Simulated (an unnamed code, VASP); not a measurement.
# ZnCu2SnS4: VASP beside the unnamed code

Wanted: the spread between two codes on one cell, functional and k mesh. The cell is taken from a series of runs on this material, whose earlier steps may have relaxed, scaled, displaced or heated it; both programs get it as it stands.

Method: plane waves, with VASP 6.6.1 beside it; G0W0 gap at PBE, in the unnamed code.

In doubt: one-shot GW on d or f shells is unsure (step 3), so the values of those runs are not to be relied on.

**1. The structure**

The structure is tetragonal, space group I-4 (No. 82). The conventional cell has a = 5.434 Å, b = 5.434 Å, c = 10.850 Å, α = 90.00°, β = 90.00°, γ = 90.00°. Zn has 4 S at 2.33 Å nearest. Nearest to Cu lie 4 S at 2.33 Å. Cu has 4 S at 2.33 Å nearest. Nearest to Sn lie 4 S at 2.41 Å. Nearest to S lie 1 Zn at 2.33 Å and 2 Cu at 2.33 Å and 1 Sn at 2.41 Å. Farther neighbours and most contacts between anions are not listed.

Coordinates:

```xyz
8
Lattice="-2.7171 2.7171 5.4248 2.7171 -2.7171 5.4248 2.7171 2.7171 -5.4248" Properties=species:S:1:pos:R:3 pbc="T T T"
Zn    2.7171    0.0000    2.7124
Cu    0.0000    0.0000    0.0000
Cu    0.0000    2.7171    2.7124
Sn    0.0000    0.0000    5.4248
S     4.1093    1.3227    1.3910
S     1.3227    1.3249   -1.3910
S    -1.3922    1.3944    6.8158
S     1.3944    1.3922    4.0338
```

**2. VASP: G0W0 gap, PBE**

Quasiparticle shifts depend on high empty states and on the cores, so they are the hardest test of two PAW sets.

Lines of VASP's logs that name or quote its potential files are left out.

The run reads the wave functions of an earlier VASP run, which isn't shown here.

Contents of INCAR:

```
SYSTEM = ZnCu2SnS4
PREC = Accurate
ENCUT = 500
ISMEAR = 0
SIGMA = 0.01
LREAL = .FALSE.
GGA = PE
NBANDS = 208
LASPH = .TRUE.
ALGO = EVGW0
NELMGW = 1
ENCUTGW = 57
NOMEGA = 64
PRECFOCK = Fast
NBANDSGW = 64
LWAVE = .FALSE.
LCHARG = .FALSE.
```

Contents of POSCAR:

```
ZnCu2SnS4
1.0
   -2.7171000000      2.7171000000      5.4248000000
    2.7171000000     -2.7171000000      5.4248000000
    2.7171000000      2.7171000000     -5.4248000000
Zn Cu Sn S
1 2 1 4
Direct
    0.2500000000      0.7500000000      0.5000000000
    0.0000000000      0.0000000000      0.0000000000
    0.7500000000      0.2500000000      0.5000000000
    0.5000000000      0.5000000000      0.0000000000
    0.3716100000      0.8844100000      0.9996000000
    0.1155900000      0.1151900000      0.4872000000
    0.8848100000      0.3720100000      0.0004000000
    0.6279900000      0.6283900000      0.5128000000
```

Contents of KPOINTS:

```
Automatic mesh
0
Gamma
4 4 4
0 0 0
```

PAW data sets: Zn_sv_GW, Cu_sv_GW, Sn_d_GW and S_GW (PBE family, release 64).

Started as:

```sh
$ mpirun -np 16 vasp_std
```

Numbers of over 12 decimals in the logs are rounded to 6 here.

Output:

```text
[banner, memory and clock lines left out]
running   16 mpi-ranks, on    1 nodes
 distrk:  each k-point on   16 cores,    1 groups
 distr:  one band on    1 cores,   16 groups

 POSCAR found type information on POSCAR ZnCuSnS
 POSCAR found :  4 types and       8 ions
|                                                                             |
|           W    W    AA    RRRRR   N    N  II  N    N   GGGG   !!!           |
|           W    W   A  A   R    R  NN   N  II  NN   N  G    G  !!!           |
|           W    W  A    A  R    R  N N  N  II  N N  N  G       !!!           |
|           W WW W  AAAAAA  RRRRR   N  N N  II  N  N N  G  GGG   !            |
|           WW  WW  A    A  R   R   N   NN  II  N   NN  G    G                |
|           W    W  A    A  R    R  N    N  II  N    N   GGGG   !!!           |
|                                                                             |
|     For optimal performance we recommend to set                             |
|       NCORE = 2 up to number-of-cores-per-socket                            |
|     NCORE specifies how many cores store one orbital (NPAR=cpu/NCORE).      |
|     This setting can greatly improve the performance of VASP for DFT.       |
|     The default, NCORE=1 might be grossly inefficient on modern             |
|     multi-core architectures or massively parallel machines. Do your [...]  |
|     Unfortunately you need to use the default for GW and RPA                |
|     calculations (for HF NCORE is supported but not extensively tested      |
|     yet).                                                                   |
|                                                                             |

|                                                                             |
|           W    W    AA    RRRRR   N    N  II  N    N   GGGG   !!!           |
|           W    W   A  A   R    R  NN   N  II  NN   N  G    G  !!!           |
|           W    W  A    A  R    R  N N  N  II  N N  N  G       !!!           |
|           W WW W  AAAAAA  RRRRR   N  N N  II  N  N N  G  GGG   !            |
|           WW  WW  A    A  R   R   N   NN  II  N   NN  G    G                |
|           W    W  A    A  R    R  N    N  II  N    N   GGGG   !!!           |
|                                                                             |
|     The default for ENCUTGWSOFT is different in this version of VASP.       |
|     please manually set ENCUTGWSOFT =57 in the INCAR file.                  |
|                                                                             |

 LDA part: xc-table for (Slater+PW92), standard interpolation
 found WAVECAR, reading the header
 POSCAR, INCAR and KPOINTS ok, starting setup
 FFT: planning ... GRIDC
 FFT: planning ... GRID_SOFT
 FFT: planning ... GRID
 reading WAVECAR
 the WAVECAR file was read successfully
 initial charge from wavefunction

 The Fermi energy was updated, please check that it is located mid-gap
 values below the HOMO (VB) or above the LUMO (CB) will cause erroneous energies
 E-fermi :   4.9102

 calculate exact exchange contribution
 the WAVEDER file was read successfully
|                                                                             |
|           W    W    AA    RRRRR   N    N  II  N    N   GGGG   !!!           |
|           W    W   A  A   R    R  NN   N  II  NN   N  G    G  !!!           |
|           W    W  A    A  R    R  N N  N  II  N N  N  G       !!!           |
|           W WW W  AAAAAA  RRRRR   N  N N  II  N  N N  G  GGG   !            |
|           WW  WW  A    A  R   R   N   NN  II  N   NN  G    G                |
|           W    W  A    A  R    R  N    N  II  N    N   GGGG   !!!           |
|                                                                             |
|     Automatic setting of frequency mesh for GW failed. Frequency mesh       |
|     properly not suitable for determining QP energies. Consider             |
|     increasing number of kpoints.                                           |
|                                                                             |

energies w=
    0.000    0.000    1.309    0.000    2.614    0.000    3.915    0.000
    5.208    0.000    6.492    0.000    7.764    0.000    9.022    0.000
   10.267    0.000   11.496    0.000   12.709    0.000   13.907    0.000
   15.089    0.000   16.256    0.000   17.409    0.000   18.548    0.000
   19.674    0.000   20.790    0.000   21.896    0.000   22.994    0.000
   24.086    0.000   25.173    0.000   26.258    0.000   27.343    0.000
   28.429    0.000   29.520    0.000   30.617    0.000   31.723    0.000
   32.841    0.000   33.973    0.000   35.124    0.000   36.295    0.000
   37.491    0.000   38.715    0.000   39.972    0.000   41.266    0.000
   42.603    0.000   43.988    0.000   45.427    0.000   46.928    0.000
   48.499    0.000   50.148    0.000   51.887    0.000   53.727    0.000
   55.682    0.000   57.768    0.000   60.005    0.000   62.413    0.000
   65.019    0.000   67.855    0.000   70.959    0.000   74.376    0.000
   78.163    0.000   82.391    0.000   87.146    0.000   92.542    0.000
   98.724    0.000  105.882    0.000  114.273    0.000  124.248    0.000
  136.303    0.000  151.163    0.000  169.925    0.000  194.338    0.000
 responsefunction array rank=     176
 LDA part: xc-table for (Slater+PW92), standard interpolation

 allocating   4 responsefunctions rank=   176
 shmem allocating  64 responsefunctions rank=   176
 response function shared by NCSHMEM nodes    1
 Doing            4  frequencies on each core in blocks of           64
NQ=   1    0.0000    0.0000    0.0000,
|.........|.........|.........|.........|.........|.........|.........|.........
 performed       1355000 updates of chi_q(r,r)
 total number of BLAS operations        260.58 Gflops
NQ=   2    0.2500   -0.0000    0.0000,
|.........|.........|.........|.........|.........|.........|.........|.........
 performed       4041000 updates of chi_q(r,r)
 total number of BLAS operations        763.78 Gflops
NQ=   3    0.5000   -0.0000    0.0000,
|.........|.........|.........|.........|.........|.........|.........|.........
 performed       6168000 updates of chi_q(r,r)
 total number of BLAS operations       1167.49 Gflops
NQ=   4    0.2500    0.2500    0.0000,
|.........|.........|.........|.........|.........|.........|.........|.........
 performed       8854000 updates of chi_q(r,r)
 total number of BLAS operations       1697.34 Gflops
NQ=   5    0.5000    0.2500    0.0000,
|.........|.........|.........|.........|.........|.........|.........|.........
 performed      11540000 updates of chi_q(r,r)
 total number of BLAS operations       2213.78 Gflops
NQ=   6    0.5000   -0.2500   -0.2500,
|.........|.........|.........|.........|.........|.........|.........|.........
 performed      14226000 updates of chi_q(r,r)
 total number of BLAS operations       2730.22 Gflops
NQ=   7   -0.2500    0.2500    0.0000,
|.........|.........|.........|.........|.........|.........|.........|.........
 performed      16380000 updates of chi_q(r,r)
 total number of BLAS operations       3176.99 Gflops
NQ=   8    0.5000    0.5000    0.0000,
|.........|.........|.........|.........|.........|.........|.........|.........
 performed      18028000 updates of chi_q(r,r)
 total number of BLAS operations       3497.96 Gflops
NQ=   9    0.2500    0.2500    0.2500,
|.........|.........|.........|.........|.........|.........|.........|.........
 performed      19543000 updates of chi_q(r,r)
 total number of BLAS operations       3778.08 Gflops
NQ=  10   -0.2500    0.2500    0.2500,
|.........|.........|.........|.........|.........|.........|.........|.........
 performed      21697000 updates of chi_q(r,r)
 total number of BLAS operations       4171.07 Gflops
NQ=  11    0.5000    0.5000    0.2500,
|.........|.........|.........|.........|.........|.........|.........|.........
 performed      23851000 updates of chi_q(r,r)
 total number of BLAS operations       4579.84 Gflops
NQ=  12   -0.2500    0.5000    0.2500,
|.........|.........|.........|.........|.........|.........|.........|.........
 performed      26537000 updates of chi_q(r,r)
 total number of BLAS operations       5123.28 Gflops
NQ=  13   -0.2500   -0.2500    0.2500,
|.........|.........|.........|.........|.........|.........|.........|.........
 performed      28212000 updates of chi_q(r,r)
 total number of BLAS operations       5462.10 Gflops
NQ=  14    0.5000    0.5000    0.5000,
|.........|.........|.........|.........|.........|.........|.........|.........
 performed      29567000 updates of chi_q(r,r)
 total number of BLAS operations       5760.97 Gflops
 resolving degeneracies of screened two electron integrals

 calculate QP shifts <psi_nk| G(iteration)W_0 |psi_nk>: iteration 1
 entering main loop
```

Parts of OUTCAR (step 2):

```text
ion  position               nearest neighbor table
   1  0.250  0.750  0.500-   8 2.33   7 2.33   6 2.33   5 2.33
   2  0.000  0.000  0.000-   5 2.33   8 2.33   7 2.33   6 2.33
   3  0.750  0.250  0.500-   7 2.33   6 2.33   5 2.33   8 2.33
   4  0.500  0.500  0.000-   8 2.41   7 2.41   6 2.41   5 2.41
   5  0.372  0.884  1.000-   1 2.33   2 2.33   3 2.33   4 2.41
   6  0.116  0.115  0.487-   1 2.33   2 2.33   3 2.33   4 2.41
   7  0.885  0.372  0.000-   1 2.33   2 2.33   3 2.33   4 2.41
   8  0.628  0.628  0.513-   1 2.33   2 2.33   3 2.33   4 2.41

  LATTYP: Found a body centered tetragonal cell.
 ALAT       =     5.4342000000
 C/A-ratio  =     1.9965404291

 Subroutine GETGRP returns: Found  4 space group operations
 (whereof  4 operations were pure point group operations)

The static configuration has the point symmetry S_4 .

 Found     14 irreducible k-points:

   k-points           NKPTS =     14   k-points in BZ     NKDIM =     64   number of bands    NBANDS=    208

   dimension x,y,z NGX =    48 NGY =   48 NGZ =   48
   dimension x,y,z NGXF=    96 NGYF=   96 NGZF=   96

   ENCUT  =  500.0 eV  36.75 Ry    6.06 a.u.  12.12 12.12 12.12*2*pi/ulx,y,z

   NELECT =      96.0000    total number of electrons

  energy-cutoff  :      500.00
  volume of cell :      160.20
      direct lattice vectors                 reciprocal lattice vectors
    -2.717100000  2.717100000  5.424800000     0.000000000  0.184019727  0.092169297
     2.717100000 -2.717100000  5.424800000     0.184019727  0.000000000  0.092169297
     2.717100000  2.717100000 -5.424800000     0.184019727  0.184019727  0.000000000

 k-points in reciprocal lattice and weights: Automatic mesh
   0.00000000  0.00000000  0.00000000       0.016
   0.25000000 -0.00000000  0.00000000       0.125
   0.50000000 -0.00000000  0.00000000       0.062
   0.25000000  0.25000000  0.00000000       0.125
   0.50000000  0.25000000  0.00000000       0.125
   0.50000000 -0.25000000 -0.25000000       0.125
  -0.25000000  0.25000000  0.00000000       0.062
   0.50000000  0.50000000  0.00000000       0.031
   0.25000000  0.25000000  0.25000000       0.031
[...]
-0.25000000 -0.25000000  0.25000000       0.031
   0.50000000  0.50000000  0.50000000       0.016

 E-fermi :   4.9102

 QP shifts <psi_nk| G(iteration)W_0 |psi_nk>: iteration 1
 for sc-GW calculations column KS-energies equals QP-energies in previous step
 and V_xc(KS)=  KS-energies - (<T + V_ion + V_H > + <T+V_H+V_ion>^1  + <V_x>^1)
 k-point   1 :       0.0000    0.0000    0.0000
  band No.  KS-energies  QP-energies   sigma(KS)   V_xc(KS)     V^pw_x(r,r')   Z            occupation Imag(sigma)
    ...
     45       3.4121       2.2196     -29.2018     -27.5245     -35.9833       0.7110       2.0000       0.9957
     46       4.6859       3.9264     -23.9399     -22.9219     -28.2679       0.7461       2.0000       0.6029
     47       4.6859       3.9264     -23.9399     -22.9219     -28.2679       0.7461       2.0000       0.6029
     48       4.7674       3.9650     -24.4823     -23.4039     -28.9775       0.7441       2.0000       0.6204
     49       5.0530       5.7819     -11.8273     -12.7378      -9.2711       0.8006       0.0000      -0.2766
     50       6.7956       7.2323     -11.4676     -12.0086      -8.6736       0.8072       0.0000      -0.3495
     51       7.6612       8.4934     -12.3005     -13.3379      -9.2152       0.8022       0.0000      -0.3969
     52       8.5528       9.4065     -10.9067     -11.9665      -7.5042       0.8056       0.0000      -0.4747
    ...

 k-point   2 :       0.2500   -0.0000    0.0000
  band No.  KS-energies  QP-energies   sigma(KS)   V_xc(KS)     V^pw_x(r,r')   Z            occupation Imag(sigma)
    ...
     45       3.5202       2.3895     -28.0133     -26.4380     -34.3645       0.7177       2.0000       0.9380
     46       3.9393       2.9830     -26.4095     -25.0967     -31.8217       0.7285       2.0000       0.7948
     47       4.2695       3.4059     -24.5269     -23.3594     -29.3203       0.7397       2.0000       0.6907
     48       4.5626       3.7188     -24.5814     -23.4443     -29.2545       0.7420       2.0000       0.6565
     49       6.0846       6.9056     -13.1685     -14.2021     -10.8027       0.7943       0.0000      -0.2986
     50       7.6552       8.2405     -11.0635     -11.7878      -7.9721       0.8082       0.0000      -0.4031
     51       7.8000       8.5675     -11.2765     -12.2286      -8.0689       0.8061       0.0000      -0.4128
     52       8.1970       9.0016     -10.4936     -11.4894      -7.1071       0.8079       0.0000      -0.4516
    ...

 k-point   3 :       0.5000   -0.0000    0.0000
  band No.  KS-energies  QP-energies   sigma(KS)   V_xc(KS)     V^pw_x(r,r')   Z            occupation Imag(sigma)
    ...
     45       3.6660       2.5727     -28.0517     -26.5309     -34.2844       0.7189       2.0000       0.9142
     46       3.7283       2.6542     -26.8477     -25.3639     -32.7733       0.7239       2.0000       0.8779
     47       3.7898       2.7496     -27.0295     -25.5934     -32.8980       0.7243       2.0000       0.8648
     48       4.2954       3.3627     -25.1666     -23.9002     -30.2493       0.7365       2.0000       0.7297
     49       6.5175       7.5565     -12.6062     -13.9140      -9.7524       0.7945       0.0000      -0.3757
     50       7.9460       8.7107     -10.1721     -11.1161      -6.8025       0.8101       0.0000      -0.4391
     51       8.0627       8.9432     -10.8261     -11.9176      -7.4094       0.8067       0.0000      -0.4475
     52       9.0086       9.8534     -11.3240     -12.3751      -7.8934       0.8038       0.0000      -0.4942
    ...

 k-point   4 :       0.2500    0.2500    0.0000
  band No.  KS-energies  QP-energies   sigma(KS)   V_xc(KS)     V^pw_x(r,r')   Z            occupation Imag(sigma)
    ...
     45       3.5774       2.4813     -27.1584     -25.6402     -33.2502       0.7220       2.0000       0.9150
     46       3.8049       2.7482     -26.9365     -25.4773     -32.8378       0.7241       2.0000       0.8669
     47       4.3815       3.5095     -24.8228     -23.6433     -29.6928       0.7393       2.0000       0.6908
     48       4.3974       3.5175     -24.8253     -23.6356     -29.6998       0.7395       2.0000       0.6915
     49       5.9607       6.8408     -12.3573     -13.4593      -9.6788       0.7986       0.0000      -0.3273
     50       7.4915       8.2552     -11.0169     -11.9623      -7.7920       0.8078       0.0000      -0.4038
     51       7.8013       8.5037     -10.8842     -11.7532      -7.6478       0.8084       0.0000      -0.4140
     52       7.9694       8.6548     -10.5496     -11.3967      -7.2190       0.8091       0.0000      -0.4269
    ...

[... 4 further parts left out ...]
```

This run has no spin polarisation, so a moment on Cu, if there is one, isn't seen.

**Going back to the frequency grid**

The log of VASP's run of step 2 holds a warning that should have been acted on:

```text
 -----------------------------------------------------------------------------
|                                                                             |
|           W    W    AA    RRRRR   N    N  II  N    N   GGGG   !!!           |
|           W    W   A  A   R    R  NN   N  II  NN   N  G    G  !!!           |
|           W    W  A    A  R    R  N N  N  II  N N  N  G       !!!           |
|           W WW W  AAAAAA  RRRRR   N  N N  II  N  N N  G  GGG   !            |
|           WW  WW  A    A  R   R   N   NN  II  N   NN  G    G                |
|           W    W  A    A  R    R  N    N  II  N    N   GGGG   !!!           |
|                                                                             |
|     Automatic setting of frequency mesh for GW failed. Frequency mesh       |
|     properly not suitable for determining QP energies. Consider             |
|     increasing number of kpoints.                                           |
|                                                                             |
 -----------------------------------------------------------------------------
```

With NOMEGA = 64 and the range left to VASP, the grid reaches 194 eV, and near 10 eV its points lie 1.24 eV apart. Its first step, 1.31 eV, is too large beside a starting gap of 0.29 eV. The warning suggests more k points, but the grid itself can be refined on the same mesh. Unless CSHIFT is set, fewer frequencies also mean a wider broadening of the response, and a wide broadening shifts the quasiparticle levels.

The rerun takes more frequencies, sets the end of the grid's dense part (OMEGAMAX), and fixes CSHIFT so that grid and broadening can be tested one at a time. After a fresh ground state and empty bands, the GW step runs with these changes:

```diff
-NOMEGA = 64
+NOMEGA = 384
+MAXMEM = 1400
+OMEGAMAX = 30
+CSHIFT = 0.2
```

MAXMEM only caps each rank's memory. Started by `mpirun -np 26 vasp_std`, it gives these band edges in OUTCAR:

```text
 k-point   1 :       0.0000    0.0000    0.0000
  band No.  KS-energies  QP-energies   sigma(KS)   V_xc(KS)     V^pw_x(r,r')   Z            occupation Imag(sigma)
    ...
     48       4.7674       4.3401     -24.0431     -23.4039     -28.9775       0.6684       2.0000       0.0876
     49       5.0530       5.5374     -12.0819     -12.7378      -9.2711       0.7386       0.0000      -0.0595
```

One finer run alone wouldn't show convergence, so it is part of a series:

| run | NOMEGA | OMEGAMAX (eV) | CSHIFT (eV) | spacing near 10 eV (eV) | grid warning | gap (eV) |
| --- | --- | --- | --- | --- | --- | --- |
| first run | 64 | default | default | 1.24 | yes | 1.817 |
| the same again | 64 | default | default | 1.24 | yes | 1.817 |
| test | 192 | 30 | 0.4 | 0.12 | yes | 1.296 |
| test | 192 | 30 | 0.2 | 0.12 | yes | 1.200 |
| rerun | 384 | 30 | 0.2 | 0.11 | no | 1.197 |
| test | 384 | 30 | 0.1 | 0.11 | no | 1.137 |

Doubling the grid from 192 to 384 points moves the gap by 3 meV, and the warning is gone. By the logs the larger grid is hardly any finer near 10 eV, so it doesn't test the spacing there. Halving the broadening from 0.4 to 0.2 eV moves it by 96 meV, and halving it again by 61 meV. So the frequency integration is still uncertain by about 0.13 eV. Differences are taken before rounding. The first run was on 16 MPI ranks of Intel Xeon Platinum 8259CL at 2.50GHz (Skylake/Cascade Lake), shared host. The new runs used another build of VASP 6.6.1, on 26 MPI ranks of AMD EPYC (Zen 3) in a virtual machine, shared host.

The quasiparticle gap on this mesh is 1.20 eV, not 1.82 eV: the first grid put it 0.62 eV (52 %) too high. Any other number that rests on VASP's first quasiparticle levels is still that of the coarse grid. The reruns keep the bands, response cutoff and k mesh of the first, so they say nothing about convergence in those.

[end of part 1 of 2]

[Lines on the potential files, build, host, timing and source positions are cut from VASP's logs without a mark.]

[Logs are printed without paths, hosts, clocks, repeated set-up lines and the standing remarks that a program may print on its own settings, such as how far it seeks lower states.]

[Hosts, paths, dates, database ids (printed as entryN), source tags and the programs' standing remarks are cut or masked in the printed files.]
